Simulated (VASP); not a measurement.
# PbSe (Fm-3m) in VASP: G0W0 quasiparticle levels with PBEsol

Aim: the G0W0 quasiparticle levels of PbSe with PBEsol.

Program: VASP 6.6.1. These are calculated values, not measurements. Logs are shortened: lines on timing, memory, paths and dates and some standing lists are left out, and cuts for length are marked.

### 1 The cell of the first run

Symmetry: Fm-3m, No. 225, cubic system. Conventional cell: a = 6.177 Å, b = 6.177 Å, c = 6.177 Å, α = 90.00°, β = 90.00°, γ = 90.00°. Within 4.1 Å of Pb (site symmetry m-3m) lie 6 Se at 3.09 Å. Se (site symmetry m-3m) has 6 Pb at 3.09 Å within 4.1 Å.

### 2 G0W0 quasiparticle levels, PBEsol

File POSCAR:

```
PbSe
1.0
    0.0000000000      3.0887022205      3.0887022205
    3.0887022205      0.0000000000      3.0887022205
    3.0887022205      3.0887022205      0.0000000000
Pb Se
1 1
Direct
    0.0000000000      0.0000000000      0.0000000000
    0.5000000000      0.5000000000      0.5000000000
```

File INCAR.step1:

```
SYSTEM = PbSe
PREC = Accurate
ENCUT = 500
EDIFF = 1E-8
ISMEAR = 0
SIGMA = 0.01
LREAL = .FALSE.
LASPH = .TRUE.
NELM = 100
ALGO = Normal
LWAVE = .TRUE.
LCHARG = .FALSE.
GGA = PS
```

File INCAR.step2:

```
SYSTEM = PbSe
PREC = Accurate
ENCUT = 500
EDIFF = 1E-8
ISMEAR = 0
SIGMA = 0.01
LREAL = .FALSE.
LASPH = .TRUE.
NELM = 1
ALGO = Exact
LWAVE = .TRUE.
LCHARG = .FALSE.
GGA = PS
NBANDS = 44
LOPTICS = .TRUE.
ISTART = 1
```

File INCAR.step3:

```
SYSTEM = PbSe
PREC = Accurate
ENCUT = 500
EDIFF = 1E-8
ISMEAR = 0
SIGMA = 0.01
LREAL = .FALSE.
LASPH = .TRUE.
ALGO = EVGW0
LWAVE = .FALSE.
LCHARG = .FALSE.
GGA = PS
NELMGW = 1
NBANDS = 44
ENCUTGW = 60.0
NOMEGA = 48
PRECFOCK = Fast
ISTART = 1
NBANDSGW = 19
```

File KPOINTS:

```
Automatic mesh
0
G
  4 4 4
  0 0 0
```

Potentials or basis: VASP PAW PBE potentials, release 64 (Pb_d_GW, Se_GW).

Started as:

```
$ cat potpaw_PBE.64/Pb_d_GW/POTCAR potpaw_PBE.64/Se_GW/POTCAR > POTCAR
$ cp INCAR.step1 INCAR
$ mpirun -np 1 vasp_std > vasp.out
$ cp INCAR.step2 INCAR
$ mpirun -np 1 vasp_std > vasp.out
$ cp INCAR.step3 INCAR
$ mpirun -np 1 vasp_std > vasp.out
```

OUTCAR:

```text
SYSTEM = PbSe
   PREC = Accurate
   ENCUT = 500
   EDIFF = 1E-8
   ISMEAR = 0
   LREAL = .FALSE.
   LASPH = .TRUE.
   GGA = PS
   NELMGW = 1
   ENCUTGW = 60.0
   PRECFOCK = Fast
   ISTART = 1

 ion  position               nearest neighbor table
   1  0.000  0.000  0.000-
   2  0.500  0.500  0.500-

  LATTYP: Found a face centered cubic cell.
 ALAT       =     6.1774044410

  Lattice vectors:

 A1 = (   0.0000000000,   3.0887022205,   3.0887022205)
 A2 = (   3.0887022205,   0.0000000000,   3.0887022205)
 A3 = (   3.0887022205,   3.0887022205,   0.0000000000)

Analysis of symmetry for initial positions (statically):
=====================================================================
 Subroutine PRICEL returns:
 Original cell was already a primitive cell.

 Routine SETGRP: Setting up the symmetry group for a
 face centered cubic supercell.

 Subroutine GETGRP returns: Found 48 space group operations
 (whereof 48 operations were pure point group operations)
 out of a pool of 48 trial point group operations.

The static configuration has the point symmetry O_h .

Analysis of symmetry for dynamics (positions and initial velocities):
=====================================================================
 Subroutine PRICEL returns:
 Original cell was already a primitive cell.

 Routine SETGRP: Setting up the symmetry group for a
 face centered cubic supercell.

 Subroutine GETGRP returns: Found 48 space group operations
 (whereof 48 operations were pure point group operations)
 out of a pool of 48 trial point group operations.

The dynamic configuration has the point symmetry O_h .

 Subroutine INISYM returns: Found 48 space group operations
 (whereof 48 operations are pure point group operations),
 and found     1 'primitive' translations

----------------------------------------------------------------------------------------

                                     Primitive cell

  volume of cell :      58.9329

  direct lattice vectors                    reciprocal lattice vectors
     0.000000000  3.088702221  3.088702221    -0.161880286  0.161880286  0.161880286
     3.088702221  0.000000000  3.088702221     0.161880286 -0.161880286  0.161880286
     3.088702221  3.088702221  0.000000000     0.161880286  0.161880286 -0.161880286

  length of vectors
     4.368084570  4.368084570  4.368084570     0.280384881  0.280384881  0.280384881

[... 38 lines left out ...]
  0.250000  0.000000  0.000000      8.000000
  0.500000  0.000000  0.000000      4.000000
  0.250000  0.250000  0.000000      6.000000
  0.500000  0.250000  0.000000     24.000000
 -0.250000  0.250000  0.000000     12.000000
  0.500000  0.500000  0.000000      3.000000
 -0.250000  0.500000  0.250000      6.000000
   k-points           NKPTS =      8   k-points in BZ     NKDIM =     64   number of bands    NBANDS=     44
   number of dos      NEDOS =    301   number of ions     NIONS =      2
   total plane-waves  NPLWV =  32768
   dimension x,y,z NGX =    32 NGY =   32 NGZ =   32
   dimension x,y,z NGXF=    64 NGYF=   64 NGZF=   64
   ions per type =               1   1
   NGX,Y,Z   is equivalent  to a cutoff of  12.18, 12.18, 12.18 a.u.
   NGXF,Y,Z  is equivalent  to a cutoff of  24.36, 24.36, 24.36 a.u.
 SYSTEM =  PbSe
   PREC   = accura    normal or accurate (medium, high low for compatibility)
   ISTART =      1    job   : 0-new  1-cont  2-samecut
   ICHARG =      0    charge: 1-file 2-atom 10-const
   ISPIN  =      1    spin polarized calculation?
   LNONCOLLINEAR =      F non collinear calculations
   LSORBIT =      F    spin-orbit coupling
   LASPH  =      T    aspherical Exc in radial PAW
   ENCUT  =  500.0 eV  36.75 Ry    6.06 a.u.   7.96  7.96  7.96*2*pi/ulx,y,z
   NELM   =     60;   NELMIN=  2; NELMDL=  0     # of ELM steps
   EDIFF  = 0.1E-07   stopping-criterion for ELM
   LREAL  =      F    real-space projection
   EDIFFG = 0.1E-06   stopping-criterion for IOM
   NSW    =      0    number of steps for IOM
   IBRION =     -1    ionic relax: 0-MD 1-quasi-New 2-CG
   NFREE  =      0    steps in history (QN), initial steepest desc. (CG)
   ISIF   =      0    stress and relaxation
   ISYM   =      3    0-nonsym 1-usesym 2-fastsym
   POTIM  = 0.5000    time-step for ionic-motion
   TEBEG  =    0.0;   TEEND  =   0.0 temperature during run
   PSTRESS=    0.0 pullay stress
   NELECT =      22.0000    total number of electrons
   NUPDOWN=      -1.0000    fix difference up-down
   EMIN   =  10.00;   EMAX   =-10.00  energy-range for DOS
   EFERMI =   0.00;   METHOD = LEGACY
   ISMEAR =     0;   SIGMA  =   0.01  broadening in eV -4-tet -1-fermi 0-gaus
   EFERMI_NEDOS =   21; number of points for ismear=-14 and -15
   IALGO  =     38    algorithm
   IMIX   =      4    mixing-type and parameters
     AMIX     =   0.40;   BMIX     =  1.00
     AMIX_MAG =   1.60;   BMIX_MAG =  1.00
  volume/ion in A,a.u.               =      29.47       198.85
  Fermi-wavevector in a.u.,A,eV,Ry     =   1.178772  2.227555 18.905331  1.389503
  Thomas-Fermi vector in A             =   2.315095
   LORBIT       =      0    0 simple, 1 ext, 2 COOP (PROOUT), +10 PAW based schemes
   GGA     = PS    functional components
   LHFCALC =     T    Hartree Fock is set to
   PRECFOCK=fast      Normal, Fast or Accurate (Low or Medium for compatibility)
   ENCUT4O =  -1.0   cutoff for four orbital integrals eV
   NKREDX  =     1    reduce k-point grid by
   NKREDY  =     1    reduce k-point grid by
   NKREDZ  =     1    reduce k-point grid by
   AEXX    =    1.0000 exact exchange contribution
   HFSCREEN=    0.0000 screening length (either q_TF or 0.3 A-1)
   HFSCREENC=   0.0000 screening length for correlation (either q_TF or 0.3 A-1)
   ENCUTFOCK=  -1.0 apply spherical cutoff to Coloumb kernel
   IVDW    =     0    specifies the selected vdW correction
   LEPSILON=     F    determine dielectric tensor
   LRPA    =     F    only Hartree local field effects (RPA)
   LRPAFORCE           =     F    calculate RPA forces
   ENCUTGW             =  60.0    cutoff for response function in eV
   ENCUTGWSOFT         =  48.0    soft cutoff for Coulomb kernel in GW response function in eV
   ENCUTLF             =  -1.0    cutoff for local field effects
   NELMGW              =     1    number of iterations in solving QP/BSE equation
   NELMHF              =     1    number of iterations in the inner HF iteration
   NKREDLFX            =     1    NKREDLFY  =   1   NKREDLFZ  =   1
 non-spin polarized calculation
 Gauss-broadening in eV      SIGMA  =   0.01
  energy-cutoff  :      500.00
  volume of cell :       58.93
 maximum number of plane-waves:      1524
  NGX = 18; NGY = 18; NGZ = 18
   NGX = 15   NGY = 15   NGZ = 15
 maximum number of plane-waves:        70
 NGX is ok and might be reduce to    14

 QP shifts <psi_nk| G(iteration)W_0 |psi_nk>: iteration 1
 for sc-GW calculations column KS-energies equals QP-energies in previous step
 and V_xc(KS)=  KS-energies - (<T + V_ion + V_H > + <T+V_H+V_ion>^1  + <V_x>^1)

 k-point   1 :       0.0000    0.0000    0.0000
  band No.  KS-energies  QP-energies   sigma(KS)   V_xc(KS)     V^pw_x(r,r')   Z            occupation Imag(sigma)

      1    -136.6598    -164.3220     -29.8494       5.3803     -36.1567       0.7852       2.0000       1.2242
      2     -13.9121     -22.2905     -20.3057      -9.8905     -25.2145       0.8044       2.0000       1.1484
      3     -13.9121     -22.2905     -20.3057      -9.8905     -25.2145       0.8044       2.0000       1.1484
      4     -13.9121     -22.2905     -20.3057      -9.8905     -25.2145       0.8044       2.0000       1.1484
      5     -13.9098     -22.2795     -20.3442      -9.9258     -25.3014       0.8034       2.0000       1.1718
      6     -13.9098     -22.2795     -20.3442      -9.9258     -25.3014       0.8034       2.0000       1.1718
[... 159 lines left out ...]
      5     -13.9006     -22.2814     -20.3181      -9.8923     -25.2275       0.8039       2.0000       1.1478
      6     -13.8707     -22.2673     -20.3633      -9.9014     -25.2710       0.8026       2.0000       1.1422
[... 11 lines left out ...]
     18      15.2407      16.6770      -8.2143      -9.8908      -4.2834       0.8568       0.0000      -1.1489
     19      15.3941      16.9307      -7.5345      -9.3335      -3.4712       0.8542       0.0000      -1.1879
```

Wall time 2 min (1 thread of Intel Xeon Platinum 8488C (Sapphire Rapids), shared host); peak memory 0.61 GiB.

What came out:

| Quantity | Value |
| --- | --- |
| Band gap on the k mesh, mean-field level | 0.29 eV, direct |
| Quasiparticle gap | 1.10 eV |
| Least direct quasiparticle gap | 1.10 eV |

Mean-field levels at points of the mesh, in eV from the valence-band top:
| k point | band 8 | band 9 | band 10 | band 11 | band 12 | band 13 | band 14 | band 15 |
| --- | --- | --- | --- | --- | --- | --- | --- | --- |
| (0.00, 0.00, 0.00) | -6.36 | -1.73 | -1.73 | -1.73 | 4.64 | 4.64 | 4.64 | 6.53 |
| (0.50, 0.00, 0.00) | -8.66 | -1.33 | -1.33 | 0.00 | 0.29 | 1.73 | 1.73 | 8.40 |
| (0.50, 0.50, 0.00) | -7.34 | -4.77 | -3.05 | -3.05 | 3.72 | 5.50 | 5.50 | 5.91 |

Caveat: the k points lie up to 0.44 Å⁻¹ apart; screening cutoff and mesh are small and nothing is extrapolated, so the quasiparticle values aren't converged; spin-orbit coupling is left out, which moves the levels of the heavy elements.

Checking the settings:

There is a warning in the output of the VASP run above:

```
Automatic setting of frequency mesh for GW failed. Frequency mesh
properly not suitable for determining QP energies. Consider
increasing number of kpoints.
```

The frequency grid, with NOMEGA = 48 and OMEGAMAX left to VASP, is too coarse for a Kohn–Sham gap of 0.29 eV. The warning speaks of k-points, but it appears when OMEGAMAX/NOMEGA is more than about half the Kohn–Sham gap, and a denser frequency grid ends it on the same k mesh.

The run was repeated with these lines in the INCAR, and nothing else changed:

```
NOMEGA = 224
OMEGAMAX = 30
```

The warning no longer appears. A third run, with NOMEGA = 336, tests whether that is enough.

|  | first run | second run | third run |
| --- | --- | --- | --- |
| quasiparticle gap (eV) | 1.10 | 0.44 | 0.42 |

The coarse grid made the gap 0.66 eV wider than the second run's. Refining further moves it by only 0.02 eV, so about 0.42 eV is the value to keep from these settings. The k mesh, the bands and the response cutoff are unchanged, so this says nothing about their convergence.

All runs used VASP 6.6.1, the later ones in a build with local bug fixes that don't change this comparison. The second took 166 s on one core of an Intel Xeon Platinum 8259CL, on a shared host.
